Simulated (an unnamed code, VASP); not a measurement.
# Cross-check of HfTe2 between VASP and the unnamed code, part 2 of 2

One calculation is typed for both programs; each brings its own data sets. How far apart do they land? The cell is taken from a series of runs on this material, whose earlier steps may have relaxed, scaled, displaced or heated it; both programs get it as it stands.

VASP 6.6.1 and the unnamed code.

So far: The structure; the unnamed code: zone-centre phonons, PBEsol.

## (3) VASP: zone-centre phonons, PBEsol

Level of this step: PBEsol; plane waves and PAW (Hf_pv, Te) (VASP).

The same cell, functional, mesh and smearing now go to VASP, with its own data sets.

Lines of VASP's logs that name or quote its potential files are left out.

INCAR

```
SYSTEM = HfTe2
PREC = Accurate
ENCUT = 500
EDIFF = 1E-08
NELM = 120
ISMEAR = 1
SIGMA = 0.2
LREAL = .FALSE.
ALGO = Normal
GGA = PS
NBANDS = 17
LASPH = .TRUE.
LORBIT = 11
LWAVE = .FALSE.
LCHARG = .FALSE.
ISIF = 2
LDIPOL = .TRUE.
IDIPOL = 3
DIPOL = 0.5 0.5 0.329
LVHAR = .TRUE.
IBRION = 8
GGA_COMPAT = .FALSE.
NELMDL = -8
KPAR = 2
```

POSCAR

```
HfTe2
1.0
    3.8802843735      0.0000000000      0.0000000000
   -1.9401421868      3.4612375866      0.0000000000
    0.0000000000      0.0000000000     30.4240000000
Hf Te
1 2
Direct
    0.0000000000      0.0000000000      0.3286878780
    0.3305805642      0.6611611284      0.3863199728
    0.6694194358      0.3388388716      0.2710557832
```

KPOINTS

```
Automatic mesh
0
Gamma
12 12 1
0 0 0
```

PAW data sets: Hf_pv and Te (PBE family, release 64).

Command:

```sh
> mpirun -np 2 vasp_std
```

Numbers of over 12 decimals in the logs are rounded to 6 here.

The log of the run:

```text
[banner, memory and clock lines left out]
running    2 mpi-ranks, on    1 nodes
 distrk:  each k-point on    1 cores,    2 groups
 distr:  one band on    1 cores,    1 groups

 POSCAR found type information on POSCAR HfTe
 POSCAR found :  2 types and       3 ions
|                                                                             |
|               ----> ADVICE to this user running VASP <----                  |
|                                                                             |
|     You enforced a specific xc type in the INCAR file but a different       |
|     [... a line on the potential file left out ...]
|     I HOPE YOU KNOW WHAT YOU ARE DOING!                                     |
|                                                                             |

 LDA part: xc-table for (Slater+PW92), standard interpolation
 POSCAR, INCAR and KPOINTS ok, starting setup
 FFT: planning ... GRIDC
 FFT: planning ... GRID_SOFT
 FFT: planning ... GRID
 WAVECAR not read
 entering main loop
       N       E                     dE             d eps       ncg     rms          rms(c)
DAV:   1     0.927551522336E+02    0.92755E+02   -0.85336E+03  1838   0.863E+02
DAV:   2    -0.113458848286E+02   -0.10410E+03   -0.10165E+03  1951   0.147E+02
DAV:   3    -0.205900532449E+02   -0.92442E+01   -0.92028E+01  2107   0.437E+01
[... 8 lines left out ...]
DAV:  12    -0.198503400015E+02    0.25893E-02   -0.28158E-02  2101   0.853E-01    0.693E-01
DAV:  13    -0.198499691768E+02    0.37082E-03   -0.44914E-03  1986   0.331E-01    0.262E-01
DAV:  14    -0.198499396667E+02    0.29510E-04   -0.33067E-04  2007   0.923E-02    0.114E-01
[...]
DAV:  23    -0.198506231736E+02   -0.52785E-05   -0.72764E-08  1793   0.691E-04    0.240E-04
DAV:  24    -0.198506297175E+02   -0.65438E-05   -0.26989E-07  1699   0.103E-03    0.482E-04
DAV:  25    -0.198506318072E+02   -0.20897E-05   -0.34315E-08  1788   0.494E-04    0.284E-04
DAV:  26    -0.198506327214E+02   -0.91426E-06   -0.12039E-08  1520   0.269E-04    0.285E-04
DAV:  27    -0.198506329964E+02   -0.27502E-06   -0.16167E-09  1605   0.152E-04    0.553E-05
DAV:  28    -0.198506330482E+02   -0.51789E-07    0.43311E-10  1575   0.529E-05    0.163E-05
DAV:  29    -0.198506330797E+02   -0.31454E-07    0.51818E-10  1390   0.344E-05    0.258E-05
DAV:  30    -0.198506330832E+02   -0.35395E-08    0.66651E-10  1292   0.124E-05
   1 F= -.19850633E+02 E0= -.19849676E+02  d E =-.287113E-02
 Linear response reoptimize wavefunctions to high precision
DAV:   1    -0.198506330857E+02   -0.24907E-08    0.67739E-10  1304   0.839E-06
DAV:   2    -0.198506330857E+02    0.90949E-12    0.67580E-10   912   0.349E-06
 Linear response DOF=           6
 Linear response progress:
  Degree of freedom:   1/  6
       N       E                     dE             d eps       ncg     rms          rms(c)
RMM:   1    -0.215263692605E+00   -0.21526E+00    0.47914E+00  1596   0.132E+01
RMM:   2    -0.224524277024E+00   -0.92606E-02   -0.39746E-02  2251   0.126E+00    0.433E-01
RMM:   3    -0.224123680515E+00    0.40060E-03   -0.22493E-03  3125   0.231E-01    0.128E-01
RMM:   4    -0.223822316434E+00    0.30136E-03   -0.19740E-04  3185   0.687E-02    0.111E-01
RMM:   5    -0.223479436114E+00    0.34288E-03   -0.46147E-05  2941   0.425E-02    0.962E-03
RMM:   6    -0.223447200008E+00    0.32236E-04   -0.54104E-06  3389   0.129E-02    0.298E-03
RMM:   7    -0.223454663967E+00   -0.74640E-05   -0.23747E-07  3097   0.429E-03    0.442E-03
[...]
RMM:  12    -0.223453285912E+00    0.67788E-07    0.30510E-07  3469   0.636E-05    0.111E-04
RMM:  13    -0.223453248657E+00    0.37255E-07    0.16478E-07  3303   0.414E-05    0.845E-06
RMM:  14    -0.223453235113E+00    0.13545E-07    0.97399E-08  3395   0.245E-05    0.973E-06
RMM:  15    -0.223453221875E+00    0.13238E-07    0.51120E-08  3262   0.168E-05    0.108E-05
RMM:  16    -0.223453218809E+00    0.30653E-08    0.33464E-08  2491   0.121E-05    0.468E-06
 first order change of Fermi-energy   0.16685E-02
 force on displaced ion       1 direction 1 :  -3.431   0.000   0.000
 Linear response progress:
  Degree of freedom:   2/  6
       N       E                     dE             d eps       ncg     rms          rms(c)
RMM:   1    -0.216481994684E+00   -0.21648E+00    0.47690E+00  1581   0.132E+01
RMM:   2    -0.225356979102E+00   -0.88750E-02   -0.40363E-02  2242   0.127E+00    0.435E-01
RMM:   3    -0.224984946383E+00    0.37203E-03   -0.22901E-03  3112   0.234E-01    0.137E-01
RMM:   4    -0.224693909603E+00    0.29104E-03   -0.19669E-04  3204   0.697E-02    0.113E-01
RMM:   5    -0.224376029661E+00    0.31788E-03   -0.42154E-05  3000   0.400E-02    0.159E-02
[...]
RMM:  11    -0.257146611738E+00   -0.20474E-04   -0.53154E-08  2716   0.332E-03    0.222E-03
RMM:  12    -0.257165788889E+00   -0.19177E-04   -0.19991E-07  2891   0.257E-03    0.248E-03
RMM:  13    -0.257174623520E+00   -0.88346E-05   -0.58711E-07  3119   0.198E-03    0.179E-03
RMM:  14    -0.257174375162E+00    0.24836E-06    0.26012E-07  3039   0.873E-04    0.944E-04
RMM:  15    -0.257172592100E+00    0.17831E-05    0.28606E-07  2997   0.794E-04    0.238E-04
RMM:  16    -0.257171131425E+00    0.14607E-05    0.34385E-07  3194   0.345E-04    0.136E-04
RMM:  17    -0.257168899897E+00    0.22315E-05    0.12956E-07  3005   0.363E-04    0.131E-04
RMM:  18    -0.257167734883E+00    0.11650E-05    0.18913E-07  3246   0.137E-04    0.750E-05
RMM:  19    -0.257167311406E+00    0.42348E-06    0.43524E-08  3193   0.757E-05    0.227E-05
RMM:  20    -0.257167003414E+00    0.30799E-06    0.21625E-08  3065   0.500E-05    0.149E-05
RMM:  21    -0.257166984245E+00    0.19169E-07    0.13037E-08  3220   0.245E-05    0.180E-05
RMM:  22    -0.257166982313E+00    0.19321E-08    0.13005E-10  3144   0.146E-05    0.715E-06
 first order change of Fermi-energy   0.58567E-01
 force on displaced ion       1 direction 3 :  -0.000   0.412 -14.492
 Linear response progress:
  Degree of freedom:   4/  6
       N       E                     dE             d eps       ncg     rms          rms(c)
RMM:   1    -0.428867308776E-01   -0.42887E-01    0.46917E-02  6152   0.102E+00
RMM:   2    -0.436114275531E-01   -0.72470E-03   -0.22967E-03  4776   0.248E-01    0.277E-01
RMM:   3    -0.437138304760E-01   -0.10240E-03   -0.28245E-04  4451   0.906E-02    0.174E-01
[... 4 lines left out ...]
RMM:   8    -0.438784541286E-01    0.13952E-05    0.39459E-09  4695   0.561E-04    0.591E-04
RMM:   9    -0.438788348931E-01   -0.38076E-06   -0.23647E-08  4917   0.201E-04    0.314E-04
RMM:  10    -0.438788611080E-01   -0.26215E-07    0.72009E-10  4894   0.759E-05    0.752E-05
RMM:  11    -0.438788435063E-01    0.17602E-07    0.38693E-09  5013   0.256E-05    0.289E-05
RMM:  12    -0.438788148101E-01    0.28696E-07   -0.37506E-10  4628   0.126E-05    0.331E-06
RMM:  13    -0.438788133368E-01    0.14733E-08   -0.38861E-09  5024   0.645E-06    0.119E-06
 first order change of Fermi-energy  -0.88375E-03
 force on displaced ion       2 direction 1 :  -3.267   0.003  -0.000
 Linear response progress:
  Degree of freedom:   5/  6
       N       E                     dE             d eps       ncg     rms          rms(c)
RMM:   1    -0.435471225802E-01   -0.43547E-01    0.49255E-02  3573   0.103E+00
RMM:   2    -0.442741952708E-01   -0.72707E-03   -0.24090E-03  2755   0.251E-01    0.286E-01
RMM:   3    -0.443724357612E-01   -0.98240E-04   -0.28772E-04  2553   0.929E-02    0.178E-01
RMM:   4    -0.445734822496E-01   -0.20105E-03   -0.95358E-05  2547   0.539E-02    0.127E-02
RMM:   5    -0.445602875719E-01    0.13195E-04   -0.59155E-06  2729   0.139E-02    0.711E-03
RMM:   6    -0.445469123057E-01    0.13375E-04   -0.98338E-07  2676   0.553E-03    0.299E-03
RMM:   7    -0.445456438100E-01    0.12685E-05   -0.91396E-08  2855   0.154E-03    0.219E-03
RMM:   8    -0.445445718235E-01    0.10720E-05    0.26295E-09  2814   0.577E-04    0.661E-04
RMM:   9    -0.445446755440E-01   -0.10372E-06    0.80621E-09  2864   0.184E-04    0.213E-04
RMM:  10    -0.445448346948E-01   -0.15915E-06    0.26540E-08  2763   0.875E-05    0.444E-05
RMM:  11    -0.445448050210E-01    0.29674E-07    0.15174E-08  2842   0.286E-05    0.234E-05
RMM:  12    -0.445447749444E-01    0.30077E-07    0.42639E-09  2679   0.141E-05    0.468E-06
RMM:  13    -0.445447729460E-01    0.19983E-08    0.26270E-10  2624   0.104E-05    0.395E-06
 first order change of Fermi-energy   0.39465E-01
 force on displaced ion       2 direction 2 :   0.000  -3.346   0.198
 Linear response progress:
  Degree of freedom:   6/  6
       N       E                     dE             d eps       ncg     rms          rms(c)
RMM:   1    -0.973842635154E-01   -0.97384E-01    0.10596E-02  3699   0.151E+00
RMM:   2    -0.742243766221E-01    0.23160E-01   -0.11401E-02  2931   0.497E-01    0.485E-01
RMM:   3    -0.713791245010E-01    0.28453E-02   -0.84868E-03  2703   0.308E-01    0.241E-01
[... 8 lines left out ...]
RMM:  12    -0.714580256180E-01   -0.83956E-06   -0.60641E-08  2672   0.578E-04    0.186E-04
RMM:  13    -0.714593714259E-01   -0.13458E-05   -0.14269E-07  2787   0.679E-04    0.121E-04
RMM:  14    -0.714590074442E-01    0.36398E-06   -0.39953E-08  2836   0.370E-04    0.675E-05
[...]
RMM:  18    -0.714564490890E-01    0.17528E-06    0.16996E-08  2763   0.290E-05    0.808E-06
RMM:  19    -0.714563307222E-01    0.11837E-06    0.18582E-08  2579   0.218E-05    0.528E-06
RMM:  20    -0.714563603770E-01   -0.29655E-07   -0.20502E-09  2618   0.123E-05    0.240E-06
RMM:  21    -0.714563996581E-01   -0.39281E-07   -0.85349E-09  2498   0.710E-06    0.182E-06
RMM:  22    -0.714564696916E-01   -0.70034E-07   -0.12338E-08  2445   0.632E-06    0.565E-07
RMM:  23    -0.714565192631E-01   -0.49572E-07   -0.12929E-08  2110   0.526E-06    0.707E-07
RMM:  24    -0.714565561504E-01   -0.36887E-07   -0.13797E-08  2279   0.522E-06    0.306E-07
RMM:  25    -0.714565580080E-01   -0.18576E-08   -0.14111E-08  1924   0.467E-06    0.262E-07
 first order change of Fermi-energy   0.12666E+00
 force on displaced ion       2 direction 3 :  -0.000   0.214  -6.924
 Linear response finished
```

From OUTCAR (step 3):

```text
ion  position               nearest neighbor table
   1  0.000  0.000  0.329-   3 2.87   2 2.87   3 2.87   2 2.87   3 2.88   2 2.88
   2  0.331  0.661  0.386-   1 2.87   1 2.87   1 2.88
   3  0.669  0.339  0.271-   1 2.87   1 2.87   1 2.88

  LATTYP: Found a base centered orthorhombic cell.
 ALAT       =     3.8802843735
 B/A-ratio  =     1.7840123318
 C/A-ratio  =     7.8406624545

 Subroutine GETGRP returns: Found  4 space group operations
 (whereof  2 operations were pure point group operations)

The static configuration has the point symmetry C_1h.
 The point group associated with its full space group is C_2h.

 Found     43 irreducible k-points:

   k-points           NKPTS =     43   k-points in BZ     NKDIM =     43   number of bands    NBANDS=     17

   dimension x,y,z NGX =    28 NGY =   30 NGZ =  224
   dimension x,y,z NGXF=    56 NGYF=   60 NGZF=  448

   ENCUT  =  500.0 eV  36.75 Ry    6.06 a.u.   7.07  7.23 55.47*2*pi/ulx,y,z

   NELECT =      22.0000    total number of electrons

 k-points in reciprocal lattice and weights: Automatic mesh
   0.00000000  0.00000000  0.00000000       0.007
   0.08333333  0.00000000  0.00000000       0.028
   0.16666667  0.00000000  0.00000000       0.028
   0.25000000 -0.00000000  0.00000000       0.028
   0.33333333 -0.00000000  0.00000000       0.028
   0.41666667  0.00000000  0.00000000       0.028
   0.50000000 -0.00000000  0.00000000       0.014
   0.00000000  0.08333333  0.00000000       0.014
   0.08333333  0.08333333  0.00000000       0.028
[...]
0.16666667  0.41666667  0.00000000       0.014
   0.00000000  0.50000000  0.00000000       0.007

 dipolmoment           0.000000      0.000000      0.000000 electrons x Angstroem

 average (electrostatic) potential at core
       1 -45.5689       2 -96.2940       3 -96.2940

  Total       -0.2098455     -1.1159478     -0.0550852      0.0000000      0.0014378     -0.0000000
  in kB       -0.8228090     -4.3756561     -0.2159904      0.0000000      0.0056376     -0.0000000
  external PRESSURE =      -1.8048185 kB  Pullay stress =       0.0000000 kB

  energy-cutoff  :      500.00
  volume of cell :      408.61
      direct lattice vectors                 reciprocal lattice vectors
     3.880284373  0.000000000  0.000000000     0.257713070  0.144457001  0.000000000
    -1.940142187  3.461237587  0.000000000     0.000000000  0.288914001  0.000000000
     0.000000000  0.000000000 30.424000000     0.000000000  0.000000000  0.032868788

 POSITION                                       TOTAL-FORCE (eV/Angst)
 -----------------------------------------------------------------------------------
      0.00000      0.00000     10.00000         0.000000      0.000000      0.000000
     -0.00000      2.28844     11.75340        -0.000000      0.000562     -0.013702
      1.94014      1.17280      8.24660         0.000000     -0.000562      0.013702
 -----------------------------------------------------------------------------------
    total drift:                                0.000000      0.000000      0.000009

 Eigenvectors and eigenvalues of the dynamical matrix
 ----------------------------------------------------

   1 f  =    5.410692 THz    33.996383 2PiTHz  180.481274 cm-1    22.376816 meV
             X         Y         Z           dx          dy          dz
      0.000000  0.000000 10.000000    -0.000000    0.037045   -0.824743
     -0.000000  2.288436 11.753399     0.000000   -0.021561    0.398433
      1.940142  1.172802  8.246601     0.000000   -0.021561    0.398433

   2 f  =    4.175633 THz    26.236274 2PiTHz  139.284113 cm-1    17.269021 meV
             X         Y         Z           dx          dy          dz
      0.000000  0.000000 10.000000     0.000000    0.000000   -0.000000
     -0.000000  2.288436 11.753399     0.000000   -0.032106    0.706378
      1.940142  1.172802  8.246601    -0.000000    0.032106   -0.706378

   3 f  =    3.040967 THz    19.106962 2PiTHz  101.435756 cm-1    12.576425 meV
             X         Y         Z           dx          dy          dz
      0.000000  0.000000 10.000000    -0.000000   -0.000000    0.000000
     -0.000000  2.288436 11.753399     0.707107   -0.000000   -0.000000
      1.940142  1.172802  8.246601    -0.707107    0.000000    0.000000

   4 f  =    3.029697 THz    19.036149 2PiTHz  101.059822 cm-1    12.529815 meV
             X         Y         Z           dx          dy          dz
      0.000000  0.000000 10.000000    -0.000000    0.000000   -0.000000
     -0.000000  2.288436 11.753399    -0.000000   -0.706378   -0.032106
      1.940142  1.172802  8.246601     0.000000    0.706378    0.032106

   5 f  =    2.957760 THz    18.584156 2PiTHz   98.660262 cm-1    12.232308 meV
             X         Y         Z           dx          dy          dz
      0.000000  0.000000 10.000000     0.000000   -0.765857   -0.047087
     -0.000000  2.288436 11.753399    -0.000000    0.453314    0.011400
      1.940142  1.172802  8.246601    -0.000000    0.453314    0.011400

   6 f  =    2.822649 THz    17.735227 2PiTHz   94.153439 cm-1    11.673533 meV
             X         Y         Z           dx          dy          dz
      0.000000  0.000000 10.000000    -0.767894   -0.000000   -0.000000
     -0.000000  2.288436 11.753399     0.452956    0.000000    0.000000
      1.940142  1.172802  8.246601     0.452956    0.000000    0.000000

   7 f/i=    0.001128 THz     0.007089 2PiTHz    0.037635 cm-1     0.004666 meV
             X         Y         Z           dx          dy          dz
      0.000000  0.000000 10.000000     0.000000   -0.641817   -0.002620
     -0.000000  2.288436 11.753399     0.000000   -0.542243   -0.002218
      1.940142  1.172802  8.246601     0.000000   -0.542243   -0.002218

   8 f/i=    0.003507 THz     0.022038 2PiTHz    0.116994 cm-1     0.014505 meV
             X         Y         Z           dx          dy          dz
      0.000000  0.000000 10.000000     0.640577    0.000000    0.000000
     -0.000000  2.288436 11.753399     0.542983    0.000000    0.000000
      1.940142  1.172802  8.246601     0.542983    0.000000    0.000000

   9 f/i=    0.529317 THz     3.325797 2PiTHz   17.656118 cm-1     2.189079 meV
             X         Y         Z           dx          dy          dz
      0.000000  0.000000 10.000000     0.000000   -0.012761    0.563538
     -0.000000  2.288436 11.753399     0.000000    0.003801    0.584052
      1.940142  1.172802  8.246601     0.000000    0.003801    0.584052

 ELASTIC MODULI CONTR FROM IONIC RELAXATION (kBar)
 Direction    XX          YY          ZZ          XY          YZ          ZX
 --------------------------------------------------------------------------------
 XX         -77.7569    -49.2534   -116.2833      0.0000     46.2791     -0.0000
 YY         -49.2534    -77.6098   -118.8558      0.0000    -36.9270      0.0000
 ZZ        -116.2833   -118.8558   -217.9161      0.0000      4.6985     -0.0000
 XY           0.0000      0.0000      0.0000    -19.3616      0.0000     44.7393
 YZ          46.2791    -36.9270      4.6985      0.0000   -122.0888      0.0000
 ZX          -0.0000      0.0000     -0.0000     44.7393      0.0000   -103.3797
 --------------------------------------------------------------------------------

 vacuum level on the upper side and lower side of the slab         2.241         2.241
```

Energies printed during the response cycles are not total energies of the cell. Harder data sets than Hf_pv exist (the GW ones), and pressures, volumes and forces can shift noticeably with them. The PAW data sets were made with PBE, which is usual practice but a small mismatch for other functionals.

## (4) Side by side

Known differences besides the potentials themselves: the unnamed code cuts the interaction across the vacuum, VASP repeats the sheet with a dipole correction (LDIPOL); the data sets hold 58 valence electrons in the unnamed code (on its PAW soft_1 files) and 22 in VASP; the cutoff is 420 eV in the unnamed code and 500 eV in VASP; the unnamed code makes its cores anew for this functional, VASP keeps those of its PBE data sets. Total energies have different zeros and are not compared.

Compared:

```
                              quantity  unnamed  VASP  difference
frequency 1 of the sorted lists (cm⁻¹)     0.0  -17.7       +17.7
```

That frequency is where the two lists differ most. Here are all the zone-centre modes by rising frequency (cm⁻¹; imaginary ones negative). Three are rigid translations and should lie at zero:

```
program                                                     modes
 unnamed    0.0, 0.0, 0.0, 94.7, 99.0, 101.3, 101.5, 139.1, 178.2
   VASP  -17.7, -0.1, 0.0, 94.2, 98.7, 101.1, 101.4, 139.3, 180.5
```

Not compared: the zone-centre modes one by one (VASP has an acoustic mode far from zero). Where the cell holds vacuum, a pressure given here is an average over it and none of the material.

## (5) Summary of results

* difference in frequency 1 of the sorted lists (zone-centre phonons, PBEsol): 18 cm⁻¹

In words: The difference in frequency 1 of the sorted lists is 18 cm⁻¹ (zone-centre phonons, PBEsol). The data sets hold unlike numbers of valence electrons (58 in the unnamed code and 22 in VASP), so part of the differences may come from the potentials. What causes the difference of the zone-centre phonons, PBEsol pair stays open here. Such differences can come from data sets, numerical settings and the points named under the comparisons, not from the functional's error against experiment.

## Correction: the dipole correction in a response run

The input of VASP's phonon run in step 3 combines linear response (IBRION = 8) with the dipole correction (LDIPOL). VASP doesn't warn of that, but in this version the combination can spoil the modes that move atoms along the normal. The modes show it: a free slab can be moved in any direction at no cost, so three of them must be zero, yet only two lie within 10 cm⁻¹ of zero.

The rerun leaves the dipole correction out. Changes to INCAR:

```diff
-LDIPOL = .TRUE.
-IDIPOL = 3
-DIPOL = 0.5 0.5 0.329
-LVHAR = .TRUE.
-KPAR = 2
+KPAR = 8
```

KPAR shares the k points among the ranks. Before and after:

| run | LDIPOL |
| --- | --- |
| first run | on |
| rerun | off |
| finite displacements | on |

The modes in cm⁻¹, with imaginary ones negative and each column sorted, so that a row need not be the same vibration throughout:

| no. | first run | rerun | finite displacements | unnamed code, unchanged |
| --- | --- | --- | --- | --- |
| 1 | -17.7 | -0.1 | -0.1 | 0.0 |
| 2 | -0.1 | -0.1 | -0.1 | 0.0 |
| 3 | 0.0 | 0.0 | 0.0 | 0.0 |
| 4 | 94.2 | 94.2 | 94.2 | 94.7 |
| 5 | 98.7 | 98.6 | 98.5 | 99.0 |
| 6 | 101.1 | 101.1 | 101.1 | 101.3 |
| 7 | 101.4 | 101.4 | 101.4 | 101.5 |
| 8 | 139.3 | 139.3 | 139.2 | 139.1 |
| 9 | 180.5 | 177.9 | 178.0 | 178.2 |

Finite displacements (IBRION = 6) are an independent check, and do work with the dipole correction. Row by row, the rerun and that check differ by at most 0.2 cm⁻¹. The first run was on 2 MPI ranks of Intel Xeon Platinum 8375C at 2.90GHz (Ice Lake), shared host. The new runs used another build of VASP 6.6.1, on 8 MPI ranks of AMD EPYC (Zen 3) in a virtual machine, shared host.

Row by row, the first run and the rerun differ most at no. 1 (-17.7 against -0.1 cm⁻¹). Row by row, the rerun and the unnamed code differ by at most 0.6 cm⁻¹. The new values replace the first ones. The other numbers above are still those of the first settings.

[Lines on the potential files, build, host, timing and source positions are cut from VASP's logs without a mark.]

[Logs are printed without paths, hosts, clocks, repeated set-up lines and the standing remarks that a program may print on its own settings, such as how far it seeks lower states.]

[Hosts, paths, dates, database ids (printed as entryN), source tags and the programs' standing remarks are cut or masked in the printed files.]

[VASP runs that did not converge can be left out without a line of their own.]
